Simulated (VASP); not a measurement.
# Cs2AgBiBr6: formation energy of a vacancy on the Ag site, part 4 of 9

Wanted: what a vacancy on the Ag site costs in Cs2AgBiBr6 and how the lattice relaxes round it. The start is a cell from a database of measured crystal structures.

VASP 6.6.1, plane waves and PAW; the level of theory is named at each step.

So far. Step 2 (Relaxing the host crystal): The run ended after 3 ionic steps, 0.117 eV below its first step, once forces and stress met EDIFFG = -0.03. Step 3 (Relax the host again, on a new basis): The run ended after 2 ionic steps, 0.000 eV below its first step, once forces and stress met EDIFFG = -0.03. The relaxed cell has a = 11.461 Å (conventional setting).

### 4. The host's dielectric tensor, for the charge correction (continued)

Level of this step: PBE; plane waves and PAW (Bi, Cs_sv, Ag, Br) (VASP).

Parts of OUTCAR (step 4):

```text
  LATTYP: Found a face centered cubic cell.
 ALAT       =    11.4613996634

The static configuration has the point symmetry O_h .

 Found      8 irreducible k-points:

   k-points           NKPTS =      8   k-points in BZ     NKDIM =      8   number of bands    NBANDS=     48

   dimension x,y,z NGX =    48 NGY =   48 NGZ =   48
   dimension x,y,z NGXF=    96 NGYF=   96 NGZF=   96

   ENCUT  =  300.0 eV  22.05 Ry    4.70 a.u.  11.45 11.45 11.45*2*pi/ulx,y,z

   NELECT =      76.0000    total number of electrons

  Total        0.0334709      0.0334709      0.0334709      0.0000000      0.0000000     -0.0000000
  in kB        0.1424707      0.1424707      0.1424707      0.0000000      0.0000000     -0.0000000
  external PRESSURE =       0.1424707 kB  Pullay stress =       0.0000000 kB

  energy-cutoff  :      300.00
  volume of cell :      376.40
      direct lattice vectors                 reciprocal lattice vectors
     0.000000000  5.730699832  5.730699832    -0.087249379  0.087249379  0.087249379
     5.730699832  0.000000000  5.730699832     0.087249379 -0.087249379  0.087249379
     5.730699832  5.730699832  0.000000000     0.087249379  0.087249379 -0.087249379

 POSITION                                       TOTAL-FORCE (eV/Angst)
 -----------------------------------------------------------------------------------
      0.00000      0.00000      0.00000         0.000000      0.000000      0.000000
      8.59605      8.59605      8.59605         0.000000      0.000000      0.000000
      2.86535      2.86535      2.86535        -0.000000     -0.000000     -0.000000
      5.73070      5.73070      5.73070         0.000000      0.000000      0.000000
      5.73070      5.73070      8.57715         0.000000      0.000000      0.022128
      5.73070      5.73070      2.88425         0.000000      0.000000     -0.022128
      2.88425      5.73070      5.73070        -0.022128      0.000000      0.000000
      5.73070      8.57715      5.73070         0.000000      0.022128      0.000000
      8.57715      5.73070      5.73070         0.022128      0.000000      0.000000
      5.73070      2.88425      5.73070         0.000000     -0.022128      0.000000
 -----------------------------------------------------------------------------------
    total drift:                                0.000000      0.000000     -0.000000

 MACROSCOPIC STATIC DIELECTRIC TENSOR (including local field effects in DFT)
 ------------------------------------------------------
           4.961306     0.000000    -0.000000
          -0.000000     4.961306     0.000000
          -0.000000     0.000000     4.961306
 ------------------------------------------------------

 PIEZOELECTRIC TENSOR (including local field effects)  for field in x, y, z        (C/m^2)
          XX          YY          ZZ          XY          YZ          ZX
  --------------------------------------------------------------------------------
  x     0.00000     0.00000     0.00000     0.00000     0.00000     0.00000
  y     0.00000     0.00000     0.00000     0.00000     0.00000     0.00000
  z     0.00000     0.00000     0.00000     0.00000     0.00000     0.00000

 BORN EFFECTIVE CHARGES (including local field effects) (in |e|, cummulative output)
 ---------------------------------------------------------------------------------
 ion    1
    1     4.76712     0.00000    -0.00000
    2     0.00000     4.76712    -0.00000
    3     0.00000     0.00000     4.76712
 ion    2
    1     1.34517     0.00000    -0.00000
    2     0.00000     1.34517    -0.00000
    3     0.00000     0.00000     1.34517
 ion    3
    1     1.34517     0.00000    -0.00000
    2     0.00000     1.34517    -0.00000
    3     0.00000     0.00000     1.34517
 ion    4
    1     1.91819     0.00000    -0.00000
    2     0.00000     1.91819    -0.00000
    3     0.00000     0.00000     1.91819
 ion    5
    1    -0.75106     0.00000     0.00000
    2     0.00000    -0.75106     0.00000
    3     0.00000     0.00000    -3.18570
 ion    6
    1    -0.75106     0.00000     0.00000
    2     0.00000    -0.75106     0.00000
    3     0.00000     0.00000    -3.18570
 ion    7
    1    -3.18570     0.00000    -0.00000
    2    -0.00000    -0.75106    -0.00000
    3     0.00000     0.00000    -0.75106
 ion    8
    1    -0.75106    -0.00000    -0.00000
    2     0.00000    -3.18570    -0.00000
    3     0.00000    -0.00000    -0.75106
 ion    9
    1    -3.18570     0.00000    -0.00000
    2    -0.00000    -0.75106    -0.00000
    3    -0.00000     0.00000    -0.75106
 ion   10
    1    -0.75106     0.00000    -0.00000
    2     0.00000    -3.18570    -0.00000
    3     0.00000     0.00000    -0.75106

 Eigenvectors and eigenvalues of the dynamical matrix
 ----------------------------------------------------

   1 f  =    4.864203 THz    30.562688 2PiTHz  162.252345 cm-1    20.116718 meV
             X         Y         Z           dx          dy          dz
      0.000000  0.000000  0.000000    -0.000000    0.000000   -0.000000
      8.596050  8.596050  8.596050     0.000000    0.000000   -0.000000
      2.865350  2.865350  2.865350     0.000000    0.000000    0.000000
      5.730700  5.730700  5.730700    -0.000000    0.000000    0.000000
      5.730700  5.730700  8.577151    -0.000000    0.000000   -0.408248
      5.730700  5.730700  2.884249    -0.000000   -0.000000    0.408248
[...]
5.730700  5.730700  8.577151    -0.042967    0.009960    0.025551
      5.730700  5.730700  2.884249    -0.042967    0.009960    0.025551
      2.884249  5.730700  5.730700     0.547240    0.009960   -0.002006
      5.730700  8.577151  5.730700    -0.042967   -0.126848   -0.002006
      8.577151  5.730700  5.730700     0.547240    0.009960   -0.002006
      5.730700  2.884249  5.730700    -0.042967   -0.126848   -0.002006

   5 f  =    3.568447 THz    22.421214 2PiTHz  119.030581 cm-1    14.757905 meV
             X         Y         Z           dx          dy          dz
      0.000000  0.000000  0.000000    -0.000000    0.000000    0.000000
      8.596050  8.596050  8.596050    -0.000000    0.000000    0.000000
      2.865350  2.865350  2.865350    -0.000000   -0.000000    0.000000
      5.730700  5.730700  5.730700    -0.000000   -0.000000   -0.000000
      5.730700  5.730700  8.577151     0.000000    0.000000    0.568872
      5.730700  5.730700  2.884249     0.000000    0.000000   -0.568872
      2.884249  5.730700  5.730700     0.369808   -0.000000   -0.000000
      5.730700  8.577151  5.730700     0.000000   -0.199064   -0.000000
      8.577151  5.730700  5.730700    -0.369808    0.000000   -0.000000
      5.730700  2.884249  5.730700    -0.000000    0.199064    0.000000

   6 f  =    3.568447 THz    22.421214 2PiTHz  119.030581 cm-1    14.757905 meV
             X         Y         Z           dx          dy          dz
      0.000000  0.000000  0.000000     0.000000    0.000000   -0.000000
      8.596050  8.596050  8.596050    -0.000000   -0.000000   -0.000000
      2.865350  2.865350  2.865350    -0.000000   -0.000000    0.000000
      5.730700  5.730700  5.730700    -0.000000    0.000000   -0.000000
      5.730700  5.730700  8.577151     0.000000    0.000000   -0.098579
      5.730700  5.730700  2.884249    -0.000000   -0.000000    0.098579
      2.884249  5.730700  5.730700     0.443368   -0.000000    0.000000
      5.730700  8.577151  5.730700     0.000000    0.541947   -0.000000
      8.577151  5.730700  5.730700    -0.443368    0.000000    0.000000
      5.730700  2.884249  5.730700     0.000000   -0.541947   -0.000000

   7 f  =    2.604117 THz    16.362152 2PiTHz   86.864004 cm-1    10.769759 meV
             X         Y         Z           dx          dy          dz
      0.000000  0.000000  0.000000    -0.004290   -0.020014    0.521641
      8.596050  8.596050  8.596050     0.000032    0.000151   -0.003932
      2.865350  2.865350  2.865350     0.000032    0.000151   -0.003932
      5.730700  5.730700  5.730700     0.005858    0.027333   -0.712398
      5.730700  5.730700  8.577151     0.001117    0.005212    0.269245
      5.730700  5.730700  2.884249     0.001117    0.005212    0.269245
      2.884249  5.730700  5.730700    -0.002214    0.005212   -0.135853
      5.730700  8.577151  5.730700     0.001117   -0.010330   -0.135853
      8.577151  5.730700  5.730700    -0.002214    0.005212   -0.135853
      5.730700  2.884249  5.730700     0.001117   -0.010330   -0.135853

   8 f  =    2.604117 THz    16.362152 2PiTHz   86.864004 cm-1    10.769759 meV
             X         Y         Z           dx          dy          dz
      0.000000  0.000000  0.000000     0.031567    0.520694    0.020237
      8.596050  8.596050  8.596050    -0.000238   -0.003925   -0.000153
      2.865350  2.865350  2.865350    -0.000238   -0.003925   -0.000153
      5.730700  5.730700  5.730700    -0.043111   -0.711105   -0.027638
      5.730700  5.730700  8.577151    -0.008221   -0.135607    0.010445
      5.730700  5.730700  2.884249    -0.008221   -0.135607    0.010445
      2.884249  5.730700  5.730700     0.016293   -0.135607   -0.005270
      5.730700  8.577151  5.730700    -0.008221    0.268757   -0.005270
      8.577151  5.730700  5.730700     0.016293   -0.135607   -0.005270
      5.730700  2.884249  5.730700    -0.008221    0.268757   -0.005270

   9 f  =    2.604117 THz    16.362152 2PiTHz   86.864004 cm-1    10.769759 meV
             X         Y         Z           dx          dy          dz
      0.000000  0.000000  0.000000    -0.521070    0.031709   -0.003068
      8.596050  8.596050  8.596050     0.003927   -0.000239    0.000023
      2.865350  2.865350  2.865350     0.003927   -0.000239    0.000023
      5.730700  5.730700  5.730700     0.711618   -0.043305    0.004190
      5.730700  5.730700  8.577151     0.135704   -0.008258   -0.001584
      5.730700  5.730700  2.884249     0.135704   -0.008258   -0.001584
      2.884249  5.730700  5.730700    -0.268950   -0.008258    0.000799
      5.730700  8.577151  5.730700     0.135704    0.016367    0.000799
      8.577151  5.730700  5.730700    -0.268950   -0.008258    0.000799
      5.730700  2.884249  5.730700     0.135704    0.016367    0.000799
    [... 271 further lines ...]
      8.577151  5.730700  5.730700    -0.000000   -0.296590    0.401789
      5.730700  2.884249  5.730700    -0.296590   -0.000000    0.024500

 MACROSCOPIC STATIC DIELECTRIC TENSOR IONIC CONTRIBUTION
 ------------------------------------------------------
          11.550398     0.000000     0.000000
           0.000000    11.550398     0.000000
           0.000000     0.000000    11.550398
 ------------------------------------------------------

 ELASTIC MODULI CONTR FROM IONIC RELAXATION (kBar)
 Direction    XX          YY          ZZ          XY          YZ          ZX
 --------------------------------------------------------------------------------
 XX        -150.5953     33.8465     33.8465      0.0000      0.0000     -0.0000
 YY          33.8465   -150.5953     33.8465     -0.0000      0.0000      0.0000
 ZZ          33.8465     33.8465   -150.5953     -0.0000      0.0000      0.0000
 XY           0.0000     -0.0000     -0.0000     -6.3405     -0.0000     -0.0000
 YZ           0.0000      0.0000      0.0000     -0.0000     -6.3405     -0.0000
 ZX          -0.0000      0.0000      0.0000     -0.0000     -0.0000     -6.3405
 --------------------------------------------------------------------------------

 PIEZOELECTRIC TENSOR IONIC CONTR  for field in x, y, z        (C/m^2)
          XX          YY          ZZ          XY          YZ          ZX
  --------------------------------------------------------------------------------
  x     0.00000    -0.00000    -0.00000     0.00000     0.00000     0.00000
  y    -0.00000     0.00000    -0.00000     0.00000    -0.00000    -0.00000
  z     0.00000    -0.00000     0.00000    -0.00000     0.00000    -0.00000

[... 1 part as in an earlier step ...]

[... 3 further parts left out ...]
```

Energies printed during the response cycles are not total energies of the cell. The dielectric response converges more slowly with the mesh than energies do, so tensor and charges may still move on a finer one.

Numbers from this step:

```
pressure of the cell           : 0.01425 GPa
largest force of the cell      : 0.02213 eV/Å
Fermi energy                   : 0.9647 eV
gap on the k-mesh              : 1.310 eV
least direct gap on the k-mesh : 2.365 eV
```

Electronic dielectric tensor with local fields:

```
4.96 0.00 0.00
0.00 4.96 0.00
0.00 0.00 4.96
```

Ionic part of the static dielectric tensor:

```
11.55  0.00  0.00
 0.00 11.55  0.00
 0.00  0.00 11.55
```

Born effective charge (e), principal values of the symmetric part by kind of site:

```
atom  atoms with these values    low  middle   high   mean
 Bi1                        1   4.77    4.77   4.77   4.77
 Cs2                        2   1.35    1.35   1.35   1.35
 Ag4                        1   1.92    1.92   1.92   1.92
 Br5                        6  -3.19   -0.75  -0.75  -1.56
```

In full for Cs2:

```
1.35 0.00 0.00
0.00 1.35 0.00
0.00 0.00 1.35
```

Infrared lines, with heights relative to the strongest:

```csv
position (cm⁻¹),lines merged,"squared mode dipole, relative"
30,6,9.4
39,3,0.0
49,3,22
64,3,0.0
87,3,3.4
119,2,0.0
129,3,100
162,1,0.0
```

The electrons screen with a mean of 4.96 and the ions add 11.55; the sum enters the correction.

Measured cost of this study's runs, whether or not they are used above (VASP), all on 4 MPI ranks of Intel Xeon 6975P-C (Granite Rapids), shared host:

| run | level | formula | atoms | charge | k-mesh | cutoff | runs | wall time |
| --- | --- | --- | --- | --- | --- | --- | --- | --- |
| cell relaxation | PBE | Cs2AgBiBr6 | 10 | 0 | 3×3×3 | 350 eV | 2 | 14 to 15 s each |
| DFPT phonons and dielectric response | PBE | Cs2AgBiBr6 | 10 | 0 | 4×4×4 | 300 eV | 1 | 13 min |
| SCF | PBE | Cs2AgBiBr6 | 40 | 0 | 1×1×1 | 300 eV | 1 | 16 s |
| cell relaxation | PBE | Ag | 1 | 0 | 11×11×11 | 300 eV | 1 | 2.2 s |
| relaxation of atoms | PBE, spin-polarised | Cs8Ag3Bi4Br24 | 39 | 0 | 1×1×1 | 300 eV | 1 | 4.1 min |
| relaxation of atoms | PBE | Cs8Ag3Bi4Br24 | 39 | +1 | 1×1×1 | 300 eV | 1 | 2 min |
| relaxation of atoms | PBE, spin-polarised | Cs8Ag3Bi4Br24 | 39 | +2 | 1×1×1 | 300 eV | 1 | 3.3 min |

(Part 4 of 9 ends here.)

[Lines on the potential files, build, host, timing and source positions are cut from VASP's logs without a mark.]

[Logs are printed without paths, hosts, clocks, repeated set-up lines and the standing remarks that a program may print on its own settings, such as how far it seeks lower states.]

[Hosts, paths, dates, database ids (printed as entryN), source tags and the programs' standing remarks are cut or masked in the printed files.]

[In band tables of VASP the shares of atoms and orbitals are scaled to a sum of 1 inside the atoms' spheres.]

[Runs that stopped without an error message from VASP are left out.]
